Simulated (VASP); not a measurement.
# GaN (P6_3mc) in VASP: dielectric tensor with r2SCAN

Aim: the dielectric tensor of GaN with r2SCAN.

All numbers are computed with VASP 6.6.1; they aren't measurements. Logs are shortened: lines on timing, memory, paths and dates and some standing lists are left out, and cuts for length are marked.

### Step 1. The cell of the first run

Symmetry: P6_3mc, No. 186, hexagonal system. Conventional cell: a = 3.183 Å, b = 3.183 Å, c = 5.132 Å, α = 90.00°, β = 90.00°, γ = 120.00°. Ga (site symmetry 3m) has 4 N at 1.94 Å within 2.6 Å. Within 2.6 Å of N (site symmetry 3m) lie 4 Ga at 1.94 Å.

### Step 2. Dielectric tensor, r2SCAN (uniaxial z strain -1.0%)

File INCAR:

```
SYSTEM = GaN
  ALGO = Normal
  EDIFF = 1E-8
  ENCUT = 520
  ISIF = 2
  ISMEAR = 0
  LASPH = .TRUE.
  LCALCEPS = .TRUE.
  LCHARG = .FALSE.
  LMIXTAU = .TRUE.
  LREAL = .FALSE.
  LWAVE = .FALSE.
  METAGGA = R2SCAN
  NELM = 60
  PREC = Accurate
  SIGMA = 0.01
```

File KPOINTS:

```
k-points
0
G
  9 9 4
  0 0 0
```

File POSCAR:

```
GaN
1.0
    3.1831493761      0.0000000000      0.0000000000
   -1.5915746880      2.7566882238      0.0000000000
    0.0000000000      0.0000000000      5.1317889770
Ga N
2 2
Direct
    0.3333333333      0.6666666667     -0.0017167385
    0.6666666667      0.3333333333      0.4982832615
    0.3333333333      0.6666666667      0.3767167385
    0.6666666667      0.3333333333      0.8767167385
```

Potentials or basis: VASP PAW PBE potentials, release 64 (Ga_d, N).

On the command line:

```bash
$ cat potpaw_PBE.64/Ga_d/POTCAR potpaw_PBE.64/N/POTCAR > POTCAR
$ mpirun -np 1 vasp_std > vasp.out
```

OUTCAR:

```text
SYSTEM = GaN
   EDIFF = 1E-8
   ENCUT = 520
   ISIF = 2
   ISMEAR = 0
   LASPH = .TRUE.
   LREAL = .FALSE.
   METAGGA = R2SCAN
   NELM = 60
   PREC = Accurate

 ion  position               nearest neighbor table
   1  0.333  0.667  0.998-   4 1.94   4 1.94   4 1.94   3 1.94
   2  0.667  0.333  0.498-   3 1.94   3 1.94   3 1.94   4 1.94
   3  0.333  0.667  0.377-   2 1.94   2 1.94   2 1.94   1 1.94
   4  0.667  0.333  0.877-   1 1.94   1 1.94   1 1.94   2 1.94

  LATTYP: Found a hexagonal cell.
 ALAT       =     3.1831493761
 C/A-ratio  =     1.6121734706

  Lattice vectors:

 A1 = (   3.1831493761,   0.0000000000,   0.0000000000)
 A2 = (  -1.5915746880,   2.7566882238,   0.0000000000)
 A3 = (   0.0000000000,   0.0000000000,   5.1317889770)

Analysis of symmetry for initial positions (statically):
=====================================================================
 Subroutine PRICEL returns:
 Original cell was already a primitive cell.

 Routine SETGRP: Setting up the symmetry group for a
 hexagonal supercell.

 Subroutine GETGRP returns: Found 12 space group operations
 (whereof  6 operations were pure point group operations)
 out of a pool of 24 trial point group operations.

The static configuration has the point symmetry C_3v.
 The point group associated with its full space group is C_6v.

Analysis of symmetry for dynamics (positions and initial velocities):
=====================================================================
 Subroutine PRICEL returns:
 Original cell was already a primitive cell.

 Routine SETGRP: Setting up the symmetry group for a
 hexagonal supercell.

 Subroutine GETGRP returns: Found 12 space group operations
 (whereof  6 operations were pure point group operations)
 out of a pool of 24 trial point group operations.

The dynamic configuration has the point symmetry C_3v.
 The point group associated with its full space group is C_6v.

 Subroutine INISYM returns: Found 12 space group operations
 (whereof  6 operations are pure point group operations),
 and found     1 'primitive' translations

----------------------------------------------------------------------------------------

                                     Primitive cell

  volume of cell :      45.0312

  direct lattice vectors                    reciprocal lattice vectors
     3.183149376  0.000000000  0.000000000     0.314154280  0.181377058  0.000000000
    -1.591574688  2.756688224  0.000000000     0.000000000  0.362754116  0.000000000
     0.000000000  0.000000000  5.131788977     0.000000000  0.000000000  0.194863819

  length of vectors
     3.183149376  3.183149376  5.131788977     0.362754116  0.362754116  0.194863819

  position of ions in fractional coordinates (direct lattice)
     0.333333333  0.666666667  0.998283261
     0.666666667  0.333333333  0.498283261
     0.333333333  0.666666667  0.376716739
     0.666666667  0.333333333  0.876716739

  ion indices of the primitive-cell ions
   primitive index   ion index
                 1           1
                 2           2
                 3           3
                 4           4

----------------------------------------------------------------------------------------

 KPOINTS: k-points

Automatic generation of k-mesh.
 Grid dimensions read from file:
 generate k-points for:    9    9    4

 Generating k-lattice:

  Cartesian coordinates                     Fractional coordinates (reciprocal lattice)
     0.034906031  0.020153006  0.000000000     0.111111111  0.000000000  0.000000000
     0.000000000  0.040306013  0.000000000     0.000000000  0.111111111  0.000000000
     0.000000000  0.000000000  0.048715955     0.000000000  0.000000000  0.250000000

  Length of vectors
     0.040306013  0.040306013  0.048715955

[... 41 lines left out ...]
   NGX,Y,Z   is equivalent  to a cutoff of  12.53, 12.53, 12.96 a.u.
   NGXF,Y,Z  is equivalent  to a cutoff of  25.07, 25.07, 25.92 a.u.
 SYSTEM =  GaN
   PREC   = accura    normal or accurate (medium, high low for compatibility)
   ISTART =      0    job   : 0-new  1-cont  2-samecut
   ICHARG =      2    charge: 1-file 2-atom 10-const
   ISPIN  =      1    spin polarized calculation?
   LNONCOLLINEAR =      F non collinear calculations
   LSORBIT =      F    spin-orbit coupling
   LASPH  =      T    aspherical Exc in radial PAW
   ENCUT  =  520.0 eV  38.22 Ry    6.18 a.u.   5.92  5.92  9.54*2*pi/ulx,y,z
   NELM   =     60;   NELMIN=  2; NELMDL= -5     # of ELM steps
   EDIFF  = 0.1E-07   stopping-criterion for ELM
   LREAL  =      F    real-space projection
   EDIFFG = 0.1E-06   stopping-criterion for IOM
   NSW    =      0    number of steps for IOM
   IBRION =     -1    ionic relax: 0-MD 1-quasi-New 2-CG
   NFREE  =      0    steps in history (QN), initial steepest desc. (CG)
   ISIF   =      2    stress and relaxation
   ISYM   =      2    0-nonsym 1-usesym 2-fastsym
   POTIM  = 0.5000    time-step for ionic-motion
   TEBEG  =    0.0;   TEEND  =   0.0 temperature during run
   PSTRESS=    0.0 pullay stress
   NELECT =      36.0000    total number of electrons
   NUPDOWN=      -1.0000    fix difference up-down
   EMIN   =  10.00;   EMAX   =-10.00  energy-range for DOS
   EFERMI =   0.00;   METHOD = LEGACY
   ISMEAR =     0;   SIGMA  =   0.01  broadening in eV -4-tet -1-fermi 0-gaus
   EFERMI_NEDOS =   21; number of points for ismear=-14 and -15
   IALGO  =     38    algorithm
   IMIX   =      4    mixing-type and parameters
     AMIX     =   0.40;   BMIX     =  1.00
     AMIX_MAG =   1.60;   BMIX_MAG =  1.00
  volume/ion in A,a.u.               =      11.26        75.97
  Fermi-wavevector in a.u.,A,eV,Ry     =   1.519397  2.871243 31.409952  2.308566
  Thomas-Fermi vector in A             =   2.628388
   LORBIT       =      0    0 simple, 1 ext, 2 COOP (PROOUT), +10 PAW based schemes
   METAGGA = R2SCAN    functional components
   LHFCALC =     F    Hartree Fock is set to
   AEXX    =    0.0000 exact exchange contribution
   IVDW    =     0    specifies the selected vdW correction
   LEPSILON=     F    determine dielectric tensor
   LRPA    =     F    only Hartree local field effects (RPA)
   LRPA       =     F
 non-spin polarized calculation
 Gauss-broadening in eV      SIGMA  =   0.01
  energy-cutoff  :      520.00
  volume of cell :       45.03
 maximum number of plane-waves:      1230
 NGX is ok and might be reduce to    24
   NGX = 11   NGY = 11   NGZ = 19

 Total electronic dipole moment: p[elc]=(    -0.00000     0.01065    -5.10533 ) |e| Angst

 number of electron      36.0000008 magnetization

 Free energy of the ion-electron system (eV)
  ---------------------------------------------------
  ext. energy  EPLUGINS =         0.00000000
  ---------------------------------------------------
  free energy    TOTEN  =       -43.76080510 eV

  energy without entropy =      -43.76080510  energy(sigma->0) =      -43.76080510

 E-fermi :   5.2695     XC(G=0): -12.7222

 val. band max:        5.2145995525   @ k =   0.0000   0.0000   0.0000
 cond. band min:   10000.0000000000   @ k =   0.0000   0.0000   0.0000
 fundamental gap:   9994.7854004475
 Fermi energy:         5.2695340288

 k-point     1 :       0.0000    0.0000    0.0000
  band No.  band energies     occupation
      1     -11.6883      2.00000
      2     -10.6437      2.00000
      3      -8.6204      2.00000
      4      -8.6071      2.00000
      5      -8.6071      2.00000
      6      -8.5352      2.00000
[... 589 lines left out ...]
     21   10000.0000      0.00000
     22   10000.0000      0.00000

 [... further k-points ...]

------------------------ aborting loop because EDIFF is reached ----------------------------------------

            Ionic dipole moment: p[ion]=(     0.00000     0.00000    39.63041 ) |e| Angst

 Total electronic dipole moment: p[elc]=(     0.00000     0.00000    -5.09447 ) |e| Angst

 MACROSCOPIC STATIC DIELECTRIC TENSOR (including local field effects)
 ------------------------------------------------------
           5.281365     0.000000     0.000000
           0.000000     5.281365    -0.000000
           0.000000    -0.000000     5.362342
 ------------------------------------------------------

 PIEZOELECTRIC TENSOR (including local field effects) (e Angst)
          XX          YY          ZZ          XY          YZ          ZX
  --------------------------------------------------------------------------------
  x     0.00000     0.00000    -0.00000    -0.00000     0.00000     1.51065
  y     0.00000     0.00000     0.00000    -0.00000     1.51067     0.00000
  z     1.37820     1.37820    -2.75329     0.00000     0.00000    -0.00000

 PIEZOELECTRIC TENSOR (including local field effects) (C/m^2)
          XX          YY          ZZ          XY          YZ          ZX
  --------------------------------------------------------------------------------
  x     0.00000     0.00000    -0.00000    -0.00000     0.00000     0.53748
  y     0.00000     0.00000     0.00000    -0.00000     0.53748     0.00000
  z     0.49035     0.49035    -0.97960     0.00000     0.00000    -0.00000

 BORN EFFECTIVE CHARGES (including local field effects) (in |e|, cummulative output)
 ---------------------------------------------------------------------------------
 ion    1
    1     2.63007     0.00000     0.00000
    2     0.00000     2.63007    -0.00000
    3    -0.00000    -0.00000     2.75031
 ion    2
    1     2.63007     0.00000     0.00000
    2     0.00000     2.63007    -0.00000
    3     0.00000     0.00000     2.75031
 ion    3
    1    -2.63007    -0.00000     0.00000
    2    -0.00000    -2.63007     0.00000
    3     0.00000     0.00000    -2.75031
 ion    4
    1    -2.63007    -0.00000    -0.00000
    2    -0.00000    -2.63007     0.00000
    3    -0.00000    -0.00000    -2.75031

  FORCE on cell =-STRESS in cart. coord.  units (eV):
  Direction    XX          YY          ZZ          XY          YZ          ZX
  --------------------------------------------------------------------------------------
  -------------------------------------------------------------------------------------
  Total        0.6073238      0.6073238      1.4152923      0.0000000      0.0000000      0.0000000
  in kB       21.6081418     21.6081418     50.3550784      0.0000000      0.0000000      0.0000000
  external PRESSURE =      31.1904540 kB  Pullay stress =       0.0000000 kB

 VOLUME and BASIS-vectors are now :
 -----------------------------------------------------------------------------
  energy-cutoff  :      520.00
  volume of cell :       45.03
      direct lattice vectors                 reciprocal lattice vectors
     3.183149376  0.000000000  0.000000000     0.314154280  0.181377058  0.000000000
    -1.591574688  2.756688224  0.000000000     0.000000000  0.362754116  0.000000000
     0.000000000  0.000000000  5.131788977     0.000000000  0.000000000  0.194863819

 POSITION                                       TOTAL-FORCE (eV/Angst)
 -----------------------------------------------------------------------------------
     -0.00000      1.83779      5.12298         0.000000     -0.000000     -0.004873
      1.59157      0.91890      2.55708        -0.000000      0.000000     -0.004873
     -0.00000      1.83779      1.93323        -0.000000     -0.000000      0.004873
      1.59157      0.91890      4.49913        -0.000000     -0.000000      0.004873
 -----------------------------------------------------------------------------------
    total drift:                                0.000002      0.000004      0.017572

  FREE ENERGIE OF THE ION-ELECTRON SYSTEM (eV)
  ---------------------------------------------------
  free  energy   TOTEN  =       -43.7608050977 eV

  energy  without entropy=      -43.7608050977  energy(sigma->0) =      -43.76080510
```

Wall time 69 min (1 thread of Intel Xeon Platinum 8488C (Sapphire Rapids), shared host); peak memory 0.69 GiB.

Results:

```yaml
Band_gap_on_the_k_mesh: 2.43 eV
Electronic_dielectric_tensor_diagonal: 5.28, 5.28, 5.36
Born_charges_mean_of_the_diagonal: Ga +2.67; N -2.67 e
```

Electronic dielectric tensor:
```
5.28 0.00 0.00
0.00 5.28 0.00
0.00 0.00 5.36
```

Born effective charge tensors (e):
atom 1, Ga
```
2.63 0.00 0.00
0.00 2.63 0.00
0.00 0.00 2.75
```
atom 2, Ga
```
2.63 0.00 0.00
0.00 2.63 0.00
0.00 0.00 2.75
```
atom 3, N
```
-2.63  0.00  0.00
 0.00 -2.63  0.00
 0.00  0.00 -2.75
```
atom 4, N
```
-2.63  0.00  0.00
 0.00 -2.63  0.00
 0.00  0.00 -2.75
```

Dipole moments of the cell (e·Å, modulo the quantum; the electronic one includes what the last applied field induces): ionic 0.000, 0.000, 39.630; electronic 0.000, 0.000, -5.094

Caveat: the cell differs from its parent crystal (uniaxial z strain -1.0%); the PAW data sets were made with another functional, which shifts forces and pressure a little.

Where the log of VASP gives a gap of about 10000 eV, its empty bands hold a placeholder energy. The results here don't use that gap.

A second look at the settings:

The output of the VASP run above holds a warning:

```
One or more components of EFIELD_PEAD are too large for comfort. In
all probability, you are too near to the onset of Zener tunneling.
Possible SOLUTIONS:
) Choose a smaller electric field.
) Use a less dense grid of k-points.
```

The finite field is too strong for this gap and k mesh. Near the onset of Zener tunnelling the polarised state is no longer stable, and the response needn't be linear. A weaker field also needs a tight EDIFF, as the signal shrinks with it.

So the calculation was run again with this line in the INCAR, all else as before:

```
EFIELD_PEAD = 0.002 0.002 0.002
```

The warning no longer appears.

|  | first run | second run |
| --- | --- | --- |
| electronic dielectric constant, mean of the diagonal | 5.31 | 5.29 |
| largest Born charge in size, mean of the diagonal (e) | 2.67 | 2.72 |

With the change the largest Born charge rises by 0.05 e. The weaker field's signal is nearer the noise of the electronic convergence, so the difference is a guide to the uncertainty rather than a correction.

Both runs used VASP 6.6.1, the later one in a build with local bug fixes that don't change this comparison. The second took 30 min on one core of an Intel Xeon 6975P-C, on a shared host.
